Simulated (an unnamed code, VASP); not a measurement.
# Ir: VASP beside the unnamed code, part 2 of 2

Aim: how closely do two programs agree when they are given the same cell, functional and k mesh? The cell is taken from a series of runs on this material, whose earlier steps may have relaxed, scaled, displaced or heated it; both programs get it as it stands. Other levels of theory on this material are compared in a session of their own.

VASP 6.6.1 and the unnamed code.

So far: The structure; the unnamed code: zone-centre phonons, LDA.

## 3. VASP: zone-centre phonons, LDA

Level of this step: LDA; plane waves and PAW (Ir) (VASP).

The same cell, functional (in two slightly different forms), mesh and smearing now go to VASP, with its own data sets.

Lines of VASP's logs that name or quote its potential files are left out.

Contents of INCAR:

```
SYSTEM = Ir
PREC = Accurate
ENCUT = 500
EDIFF = 1E-08
NELM = 120
ISMEAR = 1
SIGMA = 0.2
LREAL = .FALSE.
ALGO = Normal
GGA = CA
NBANDS = 19
LASPH = .TRUE.
LORBIT = 11
LWAVE = .FALSE.
LCHARG = .FALSE.
ISIF = 2
LDIPOL = .TRUE.
IDIPOL = 3
DIPOL = 0.5 0.5 0.267
LVHAR = .TRUE.
IBRION = 8
GGA_COMPAT = .FALSE.
NELMDL = -8
KPAR = 2
```

Contents of POSCAR:

```
Ir
1.0
    1.8619228405      1.8619228405      0.0000000000
   -1.8619228405      1.8619228405      0.0000000000
    0.0000000000      0.0000000000     31.4799830400
Ir
3
Direct
    0.0000000000      0.0000000000      0.2081712661
    0.5000000000      0.5000000000      0.2674715545
    0.0000000000      0.0000000000      0.3267718429
```

Contents of KPOINTS:

```
Automatic mesh
0
Gamma
16 16 1
0 0 0
```

PAW data sets: Ir (LDA family, release 64).

Launch:

```sh
$ mpirun -np 2 vasp_std
```

Numbers of over 12 decimals in the logs are rounded to 6 here.

Log:

```text
[banner, memory and clock lines left out]
running    2 mpi-ranks, on    1 nodes
 distrk:  each k-point on    1 cores,    2 groups
 distr:  one band on    1 cores,    1 groups

 POSCAR found type information on POSCAR Ir
 POSCAR found :  1 types and       3 ions
 LDA part: xc-table for (Slater(with rela. corr.)+CA(PZ))
 , standard interpolation
 POSCAR, INCAR and KPOINTS ok, starting setup
 FFT: planning ... GRIDC
 FFT: planning ... GRID_SOFT
 FFT: planning ... GRID
 WAVECAR not read
 entering main loop
       N       E                     dE             d eps       ncg     rms          rms(c)
DAV:   1     0.239682922690E+03    0.23968E+03   -0.93602E+03  1710   0.105E+03
DAV:   2    -0.554556608390E+01   -0.24523E+03   -0.22411E+03  2015   0.322E+02
DAV:   3    -0.286012123826E+02   -0.23056E+02   -0.21395E+02  2276   0.942E+01
DAV:   4    -0.296110311019E+02   -0.10098E+01   -0.94839E+00  2178   0.223E+01
DAV:   5    -0.296424407804E+02   -0.31410E-01   -0.30104E-01  2193   0.289E+00
DAV:   6    -0.296438322540E+02   -0.13915E-02   -0.13901E-02  2454   0.461E-01
DAV:   7    -0.296438557824E+02   -0.23528E-04   -0.23528E-04  2286   0.515E-02
DAV:   8    -0.296438567290E+02   -0.94657E-06   -0.94647E-06  2494   0.855E-03    0.272E+01
DAV:   9    -0.282596627193E+02    0.13842E+01   -0.33193E+00  2090   0.206E+01    0.124E+01
DAV:  10    -0.293168754522E+02   -0.10572E+01   -0.88084E+00  2486   0.343E+01    0.829E+00
DAV:  11    -0.279511253456E+02    0.13658E+01   -0.71523E+00  2536   0.278E+01    0.165E+00
DAV:  12    -0.279321669708E+02    0.18958E-01   -0.15368E-01  2004   0.408E+00    0.410E-01
DAV:  13    -0.279297029710E+02    0.24640E-02   -0.19607E-02  2543   0.140E+00    0.154E-01
DAV:  14    -0.279295129882E+02    0.18998E-03   -0.11153E-03  1993   0.439E-01    0.730E-02
[...]
DAV:  22    -0.279294751686E+02   -0.17004E-05   -0.72037E-08  1484   0.842E-04    0.297E-04
DAV:  23    -0.279294756686E+02   -0.50005E-06   -0.13560E-08  1303   0.660E-04    0.173E-04
DAV:  24    -0.279294758970E+02   -0.22840E-06   -0.27649E-09  1196   0.246E-04    0.179E-04
DAV:  25    -0.279294760366E+02   -0.13961E-06   -0.31890E-09  1190   0.211E-04    0.113E-04
DAV:  26    -0.279294760839E+02   -0.47316E-07   -0.50258E-10  1145   0.102E-04    0.230E-05
DAV:  27    -0.279294761218E+02   -0.37858E-07   -0.25076E-10  1082   0.781E-05    0.402E-05
DAV:  28    -0.279294761509E+02   -0.29096E-07   -0.25111E-10  1107   0.634E-05    0.263E-05
DAV:  29    -0.279294761562E+02   -0.53492E-08   -0.74631E-11  1050   0.524E-05
   1 F= -.27929476E+02 E0= -.27929411E+02  d E =-.194498E-03
 Linear response reoptimize wavefunctions to high precision
DAV:   1    -0.279294761685E+02   -0.12287E-07   -0.30271E-11  1067   0.384E-05
DAV:   2    -0.279294761686E+02   -0.50932E-10    0.82201E-12  1041   0.179E-05
 Linear response DOF=           4
 Linear response progress:
  Degree of freedom:   1/  4
       N       E                     dE             d eps       ncg     rms          rms(c)
RMM:   1    -0.177866751213E+00   -0.17787E+00   -0.15440E-01  4827   0.274E+00
RMM:   2    -0.174618376275E+00    0.32484E-02   -0.59988E-03  3924   0.717E-01    0.122E-01
RMM:   3    -0.174199236814E+00    0.41914E-03   -0.63104E-04  4088   0.169E-01    0.716E-02
RMM:   4    -0.173934191953E+00    0.26504E-03   -0.59856E-04  4121   0.147E-01    0.342E-02
RMM:   5    -0.173953156487E+00   -0.18965E-04   -0.31212E-05  4297   0.458E-02    0.401E-02
RMM:   6    -0.173935590878E+00    0.17566E-04   -0.94770E-06  3777   0.197E-02    0.842E-03
RMM:   7    -0.173920199278E+00    0.15392E-04   -0.66197E-06  4222   0.159E-02    0.353E-03
RMM:   8    -0.173918223701E+00    0.19756E-05   -0.99963E-07  3987   0.598E-03    0.159E-03
RMM:   9    -0.173916819533E+00    0.14042E-05    0.39225E-07  3477   0.215E-03    0.834E-04
RMM:  10    -0.173916039172E+00    0.78036E-06    0.46323E-08  4444   0.924E-04    0.177E-04
RMM:  11    -0.173915834051E+00    0.20512E-06   -0.28998E-08  4379   0.251E-04    0.598E-05
RMM:  12    -0.173915691283E+00    0.14277E-06    0.18362E-09  4052   0.805E-05    0.325E-05
RMM:  13    -0.173915628929E+00    0.62354E-07   -0.81853E-09  4397   0.499E-05    0.113E-05
RMM:  14    -0.173915621047E+00    0.78819E-08    0.10498E-09  4194   0.185E-05    0.303E-06
 first order change of Fermi-energy  -0.16682E-03
 force on displaced ion       1 direction 1 :  -6.677   0.000   0.001
 Linear response progress:
  Degree of freedom:   2/  4
       N       E                     dE             d eps       ncg     rms          rms(c)
RMM:   1    -0.329102902344E+00   -0.32910E+00    0.10846E+00  4690   0.650E+00
RMM:   2    -0.365828045272E+00   -0.36725E-01   -0.57330E-03  2049   0.364E+00    0.269E+00
RMM:   3    -0.668516610798E+01   -0.63193E+01   -0.21417E+00  3395   0.891E+00    0.210E+01
RMM:   4    -0.274684395994E+00    0.64105E+01   -0.15204E+00  2769   0.769E+00    0.684E-01
RMM:   5    -0.241140059766E+00    0.33544E-01   -0.27315E-02  2345   0.134E+00    0.213E-01
RMM:   6    -0.242361401783E+00   -0.12213E-02   -0.40857E-03  2698   0.291E-01    0.174E-01
RMM:   7    -0.242606867676E+00   -0.24547E-03   -0.28526E-04  2439   0.124E-01    0.654E-02
RMM:   8    -0.242717453572E+00   -0.11059E-03   -0.10073E-04  2005   0.102E-01    0.329E-02
RMM:   9    -0.242816170032E+00   -0.98716E-04   -0.24458E-05  2360   0.444E-02    0.869E-03
RMM:  10    -0.242856039890E+00   -0.39870E-04   -0.65999E-06  2629   0.154E-02    0.108E-02
RMM:  11    -0.242911767025E+00   -0.55727E-04   -0.31293E-06  2718   0.768E-03    0.469E-03
RMM:  12    -0.242975674773E+00   -0.63908E-04   -0.24231E-06  2502   0.500E-03    0.209E-03
RMM:  13    -0.243028617672E+00   -0.52943E-04   -0.28280E-06  2743   0.448E-03    0.154E-03
RMM:  14    -0.243046165458E+00   -0.17548E-04   -0.10385E-06  2708   0.294E-03    0.531E-04
[...]
RMM:  22    -0.243042943479E+00    0.16974E-06   -0.39947E-08  2824   0.336E-05    0.289E-06
RMM:  23    -0.243042907898E+00    0.35580E-07   -0.16309E-08  2850   0.187E-05    0.453E-06
RMM:  24    -0.243042948209E+00   -0.40311E-07   -0.12571E-08  2827   0.100E-05    0.348E-06
RMM:  25    -0.243042988367E+00   -0.40158E-07   -0.41524E-09  2449   0.790E-06    0.311E-06
RMM:  26    -0.243043059732E+00   -0.71365E-07   -0.38040E-09  2382   0.676E-06    0.186E-06
RMM:  27    -0.243043093431E+00   -0.33700E-07   -0.12399E-09  2352   0.594E-06    0.731E-07
RMM:  28    -0.243043110753E+00   -0.17322E-07   -0.15529E-09  2001   0.529E-06    0.183E-07
RMM:  29    -0.243043112856E+00   -0.21031E-08    0.55617E-10  1591   0.497E-06    0.134E-07
 first order change of Fermi-energy   0.54423E+00
 force on displaced ion       1 direction 3 :  -0.000  -0.000 -12.768
 Linear response progress:
  Degree of freedom:   3/  4
       N       E                     dE             d eps       ncg     rms          rms(c)
RMM:   1    -0.177517866742E+00   -0.17752E+00   -0.11699E-01  5489   0.278E+00
RMM:   2    -0.173602915382E+00    0.39150E-02   -0.55411E-03  3604   0.814E-01    0.136E-01
RMM:   3    -0.173245417091E+00    0.35750E-03   -0.99434E-04  4063   0.212E-01    0.815E-02
RMM:   4    -0.173043119053E+00    0.20230E-03   -0.85387E-04  3995   0.172E-01    0.164E-02
RMM:   5    -0.173054374443E+00   -0.11255E-04   -0.38236E-05  4130   0.460E-02    0.851E-03
RMM:   6    -0.173045151050E+00    0.92234E-05   -0.29835E-06  3876   0.126E-02    0.286E-03
RMM:   7    -0.173041706608E+00    0.34444E-05   -0.83948E-07  3845   0.677E-03    0.287E-03
RMM:   8    -0.173039429712E+00    0.22769E-05   -0.89869E-09  3445   0.372E-03    0.374E-04
RMM:   9    -0.173037912864E+00    0.15168E-05   -0.83025E-08  4369   0.117E-03    0.176E-04
RMM:  10    -0.173037656072E+00    0.25679E-06    0.68248E-09  4273   0.291E-04    0.684E-05
RMM:  11    -0.173037653602E+00    0.24703E-08   -0.51131E-11  4366   0.899E-05    0.201E-05
 first order change of Fermi-energy   0.18493E-02
 force on displaced ion       2 direction 1 : -13.214   0.000   0.000
 Linear response progress:
  Degree of freedom:   4/  4
       N       E                     dE             d eps       ncg     rms          rms(c)
RMM:   1    -0.339895052229E+00   -0.33990E+00    0.38978E-01  4392   0.611E+00
RMM:   2    -0.374629835879E+00   -0.34735E-01    0.39288E-02  2086   0.326E+00    0.265E+00
RMM:   3    -0.745820625075E+01   -0.70836E+01   -0.24296E+00  3505   0.942E+00    0.224E+01
RMM:   4    -0.328385867010E+00    0.71298E+01   -0.18036E+00  3226   0.779E+00    0.174E+00
RMM:   5    -0.246690197082E+00    0.81696E-01   -0.47855E-02  2062   0.182E+00    0.759E-01
RMM:   6    -0.242178828046E+00    0.45114E-02   -0.15042E-02  2617   0.588E-01    0.327E-01
RMM:   7    -0.241519724765E+00    0.65910E-03   -0.86254E-04  2589   0.160E-01    0.132E-01
RMM:   8    -0.241403125260E+00    0.11660E-03   -0.18174E-04  2660   0.576E-02    0.183E-02
RMM:   9    -0.241456371104E+00   -0.53246E-04   -0.17884E-05  2228   0.254E-02    0.218E-02
RMM:  10    -0.241478749355E+00   -0.22378E-04   -0.44794E-06  2130   0.142E-02    0.207E-02
RMM:  11    -0.241545935600E+00   -0.67186E-04   -0.95198E-06  2770   0.134E-02    0.411E-03
RMM:  12    -0.241556024629E+00   -0.10089E-04   -0.97339E-07  2745   0.451E-03    0.229E-03
RMM:  13    -0.241591405986E+00   -0.35381E-04   -0.18958E-06  2787   0.299E-03    0.902E-04
RMM:  14    -0.241610080925E+00   -0.18675E-04   -0.59089E-07  2618   0.170E-03    0.710E-04
RMM:  15    -0.241621196561E+00   -0.11116E-04   -0.58699E-07  2699   0.133E-03    0.396E-04
RMM:  16    -0.241622111903E+00   -0.91534E-06    0.26990E-07  2777   0.612E-04    0.180E-04
RMM:  17    -0.241620593391E+00    0.15185E-05    0.59170E-07  2895   0.679E-04    0.150E-04
RMM:  18    -0.241619098001E+00    0.14954E-05   -0.11828E-07  2901   0.252E-04    0.165E-04
RMM:  19    -0.241617684139E+00    0.14139E-05   -0.72271E-07  2732   0.227E-04    0.115E-04
RMM:  20    -0.241616763188E+00    0.92095E-06   -0.24545E-07  2895   0.129E-04    0.699E-05
RMM:  21    -0.241616254953E+00    0.50824E-06   -0.10516E-07  2833   0.692E-05    0.210E-05
RMM:  22    -0.241616077450E+00    0.17750E-06   -0.95521E-08  2821   0.427E-05    0.406E-06
RMM:  23    -0.241616021426E+00    0.56024E-07   -0.46098E-08  2802   0.167E-05    0.299E-06
RMM:  24    -0.241616025134E+00   -0.37081E-08   -0.26905E-08  2425   0.932E-06    0.245E-06
 first order change of Fermi-energy   0.14744E+00
 force on displaced ion       2 direction 3 :  -0.000   0.000 -19.961
 Linear response finished
```

Parts of OUTCAR (step 3):

```text
ion  position               nearest neighbor table
   1  0.000  0.000  0.208-   2 2.64   2 2.64   2 2.64   2 2.64
   2  0.500  0.500  0.267-   1 2.64   1 2.64   1 2.64   1 2.64   3 2.64   3 2.64   3 2.64   3 2.64

  LATTYP: Found a simple tetragonal cell.
 ALAT       =     2.6331565331
 C/A-ratio  =    11.9552266050

 Subroutine GETGRP returns: Found 16 space group operations
 (whereof  8 operations were pure point group operations)

The static configuration has the point symmetry C_4v.
 The point group associated with its full space group is D_4h.

 Found     45 irreducible k-points:

   k-points           NKPTS =     45   k-points in BZ     NKDIM =     45   number of bands    NBANDS=     19

   dimension x,y,z NGX =    20 NGY =   20 NGZ =  240
   dimension x,y,z NGXF=    40 NGYF=   40 NGZF=  480

   ENCUT  =  500.0 eV  36.75 Ry    6.06 a.u.   4.80  4.80 57.40*2*pi/ulx,y,z

   NELECT =      27.0000    total number of electrons

 k-points in reciprocal lattice and weights: Automatic mesh
   0.00000000  0.00000000  0.00000000       0.004
   0.06250000  0.00000000  0.00000000       0.016
   0.12500000  0.00000000  0.00000000       0.016
   0.18750000  0.00000000  0.00000000       0.016
   0.25000000  0.00000000  0.00000000       0.016
   0.31250000  0.00000000  0.00000000       0.016
   0.37500000  0.00000000  0.00000000       0.016
   0.43750000  0.00000000  0.00000000       0.016
   0.50000000  0.00000000  0.00000000       0.008
[...]
0.50000000  0.43750000  0.00000000       0.016
   0.50000000  0.50000000  0.00000000       0.004

 dipolmoment           0.000000      0.000000      0.000000 electrons x Angstroem

 average (electrostatic) potential at core
       1 -61.2528       2 -62.0610       3 -61.2528

  Total        0.7011333      0.7011333      0.5825244      0.0000000      0.0000000      0.0000000
  in kB        5.1466346      5.1466346      4.2759919      0.0000000      0.0000000      0.0000000
  external PRESSURE =       4.8564204 kB  Pullay stress =       0.0000000 kB

  energy-cutoff  :      500.00
  volume of cell :      218.27
      direct lattice vectors                 reciprocal lattice vectors
     1.861922840  1.861922840  0.000000000     0.268539592  0.268539592  0.000000000
    -1.861922840  1.861922840  0.000000000    -0.268539592  0.268539592  0.000000000
     0.000000000  0.000000000 31.479983040     0.000000000  0.000000000  0.031766218

 POSITION                                       TOTAL-FORCE (eV/Angst)
 -----------------------------------------------------------------------------------
      0.00000      0.00000      6.55323        -0.000000     -0.000000     -0.164415
      0.00000      1.86192      8.42000        -0.000000      0.000000     -0.000000
      0.00000      0.00000     10.28677         0.000000     -0.000000      0.164415
 -----------------------------------------------------------------------------------
    total drift:                                0.000000      0.000000      0.000025

 Eigenvectors and eigenvalues of the dynamical matrix
 ----------------------------------------------------

   1 f  =    6.169016 THz    38.761073 2PiTHz  205.776236 cm-1    25.512990 meV
             X         Y         Z           dx          dy          dz
      0.000000  0.000000  6.553228     0.000000    0.000000   -0.408119
      0.000000  1.861923  8.420000    -0.000000   -0.000000    0.816626
      0.000000  0.000000 10.286772     0.000000    0.000000   -0.408119

   2 f  =    5.019921 THz    31.541091 2PiTHz  167.446525 cm-1    20.760714 meV
             X         Y         Z           dx          dy          dz
      0.000000  0.000000  6.553228    -0.349461    0.210986    0.000000
      0.000000  1.861923  8.420000     0.699011   -0.422027    0.000000
      0.000000  0.000000 10.286772    -0.349461    0.210986   -0.000000

   3 f  =    5.019921 THz    31.541091 2PiTHz  167.446525 cm-1    20.760714 meV
             X         Y         Z           dx          dy          dz
      0.000000  0.000000  6.553228    -0.210986   -0.349461   -0.000000
      0.000000  1.861923  8.420000     0.422027    0.699011    0.000000
      0.000000  0.000000 10.286772    -0.210986   -0.349461    0.000000

   4 f  =    4.448719 THz    27.952123 2PiTHz  148.393277 cm-1    18.398413 meV
             X         Y         Z           dx          dy          dz
      0.000000  0.000000  6.553228     0.000000    0.000000   -0.707107
      0.000000  1.861923  8.420000    -0.000000   -0.000000    0.000000
      0.000000  0.000000 10.286772     0.000000    0.000000    0.707107

   5 f  =    2.929239 THz    18.404953 2PiTHz   97.708906 cm-1    12.114355 meV
             X         Y         Z           dx          dy          dz
      0.000000  0.000000  6.553228     0.705412   -0.048924   -0.000000
      0.000000  1.861923  8.420000    -0.000000    0.000000    0.000000
      0.000000  0.000000 10.286772    -0.705412    0.048924    0.000000

   6 f  =    2.929239 THz    18.404953 2PiTHz   97.708906 cm-1    12.114355 meV
             X         Y         Z           dx          dy          dz
      0.000000  0.000000  6.553228     0.048924    0.705412   -0.000000
      0.000000  1.861923  8.420000     0.000000   -0.000000   -0.000000
      0.000000  0.000000 10.286772    -0.048924   -0.705412   -0.000000

   7 f/i=    0.000304 THz     0.001908 2PiTHz    0.010129 cm-1     0.001256 meV
             X         Y         Z           dx          dy          dz
      0.000000  0.000000  6.553228     0.573695   -0.065081   -0.000000
      0.000000  1.861923  8.420000     0.573622   -0.065073   -0.000000
      0.000000  0.000000 10.286772     0.573695   -0.065081   -0.000000

   8 f/i=    0.000304 THz     0.001908 2PiTHz    0.010129 cm-1     0.001256 meV
             X         Y         Z           dx          dy          dz
      0.000000  0.000000  6.553228     0.065081    0.573695    0.000000
      0.000000  1.861923  8.420000     0.065073    0.573622    0.000000
      0.000000  0.000000 10.286772     0.065081    0.573695    0.000000

   9 f/i=    0.001380 THz     0.008674 2PiTHz    0.046047 cm-1     0.005709 meV
             X         Y         Z           dx          dy          dz
      0.000000  0.000000  6.553228    -0.000000    0.000000   -0.577442
      0.000000  1.861923  8.420000    -0.000000    0.000000   -0.577168
      0.000000  0.000000 10.286772    -0.000000    0.000000   -0.577442

 ELASTIC MODULI CONTR FROM IONIC RELAXATION (kBar)
 Direction    XX          YY          ZZ          XY          YZ          ZX
 --------------------------------------------------------------------------------
 XX        -166.4919   -166.4919   -322.7375      0.0000      0.0000     -0.0000
 YY        -166.4919   -166.4919   -322.7375      0.0000      0.0000     -0.0000
 ZZ        -322.7375   -322.7375   -625.6131      0.0000      0.0000     -0.0000
 XY           0.0000      0.0000      0.0000      0.0000      0.0000      0.0000
 YZ           0.0000      0.0000      0.0000      0.0000   -237.3323      0.0000
 ZX          -0.0000     -0.0000     -0.0000      0.0000      0.0000   -349.3279
 --------------------------------------------------------------------------------

 vacuum level on the upper side and lower side of the slab         3.108         3.108
```

Energies printed during the response cycles are not total energies of the cell.

## 4. Comparison

Known differences besides the potentials themselves: the two LDA forms differ slightly; the unnamed code cuts the interaction across the vacuum, VASP repeats the sheet with a dipole correction; the data sets hold 51 valence electrons in the unnamed code (on its PAW soft_1 files) and 27 in VASP; the cutoff is 420 eV in the unnamed code and 500 eV in VASP; VASP's log shows a relativistic correction to its local exchange, the unnamed code's none. Total energies have different zeros and are not compared.

Both answers:

```csv
quantity,unnamed code,VASP,difference
optical mode 1 to 2 (cm⁻¹),96.8,97.7,-0.89 %
optical mode 3 (cm⁻¹),146.8,148.4,-1.06 %
optical mode 4 to 5 (cm⁻¹),166.0,167.4,-0.88 %
optical mode 6 (cm⁻¹),202.1,205.8,-1.78 %
```

Modes are paired by rising frequency, not by their patterns, so a pair may set unlike modes beside each other; they are those without the splitting of longitudinal modes. With vacuum in the cell, a pressure given here is an average over mostly empty space and none of the material.

## 5. What came out

```yaml
r_m_s_difference_of_the_optical_zone_centre_modes_each_program_s_sorted_by_frequency_zone_centre_phonons_lda: 1.9 cm⁻¹
difference_in_optical_mode_6_zone_centre_phonons_lda: -1.8 %
```

The r.m.s. difference of the optical zone-centre modes, each program's sorted by frequency is 1.9 cm⁻¹ (zone-centre phonons, LDA). The data sets hold unlike numbers of valence electrons (51 in the unnamed code and 27 in VASP), so part of the differences comes from the potentials. Among the rows given in per cent, the largest difference of the zone-centre phonons, LDA pair is in optical mode 6, -1.8 %. 5 further runs of this series are not shown here. How closely two codes agree says nothing of how well the functional describes the real material.

## A check: the dipole correction in a response run

The input of VASP's phonon run in step 3 combines linear response (IBRION = 8) with the dipole correction (LDIPOL). VASP doesn't warn of that, but in this version the combination can spoil the modes that move atoms along the normal.

The rerun leaves the dipole correction out. Changes to INCAR:

```diff
-LDIPOL = .TRUE.
-IDIPOL = 3
-DIPOL = 0.5 0.5 0.267
-LVHAR = .TRUE.
-KPAR = 2
+KPAR = 4
```

KPAR shares the k points among the ranks. The runs side by side:

| run | LDIPOL |
| --- | --- |
| first run | on |
| rerun | off |
| finite displacements | on |

The modes in cm⁻¹, with imaginary ones negative and each column sorted, so that a row need not be the same vibration throughout:

| no. | first run | rerun | finite displacements | unnamed code, unchanged |
| --- | --- | --- | --- | --- |
| 1 | 0.0 | 0.0 | 0.0 | 0.0 |
| 2 | 0.0 | 0.0 | 0.0 | 0.0 |
| 3 | 0.0 | 0.0 | 0.0 | 0.0 |
| 4 | 97.7 | 97.7 | 97.8 | 96.8 |
| 5 | 97.7 | 97.7 | 97.8 | 96.8 |
| 6 | 148.4 | 148.5 | 148.5 | 146.8 |
| 7 | 167.4 | 167.4 | 167.5 | 166.0 |
| 8 | 167.4 | 167.4 | 167.5 | 166.0 |
| 9 | 205.8 | 205.8 | 205.9 | 202.1 |

Finite displacements (IBRION = 6) are an independent check, and do work with the dipole correction. Row by row, the rerun and that check differ by at most 0.2 cm⁻¹. Differences are taken before rounding. The first run was on 2 MPI ranks of AMD EPYC 9R45 (Zen 5), shared host. The new runs used another build of VASP 6.6.1, on 4 MPI ranks of AMD EPYC (Zen 4) in a virtual machine, shared host.

Row by row, the first run and the rerun differ by at most 0.2 cm⁻¹. Row by row, the rerun and the unnamed code differ by at most 3.7 cm⁻¹. The other numbers above are still those of the first settings.

[Lines on the potential files, build, host, timing and source positions are cut from VASP's logs without a mark.]

[Logs are printed without paths, hosts, clocks, repeated set-up lines and the standing remarks that a program may print on its own settings, such as how far it seeks lower states.]

[Hosts, paths, dates, database ids (printed as entryN), source tags and the programs' standing remarks are cut or masked in the printed files.]
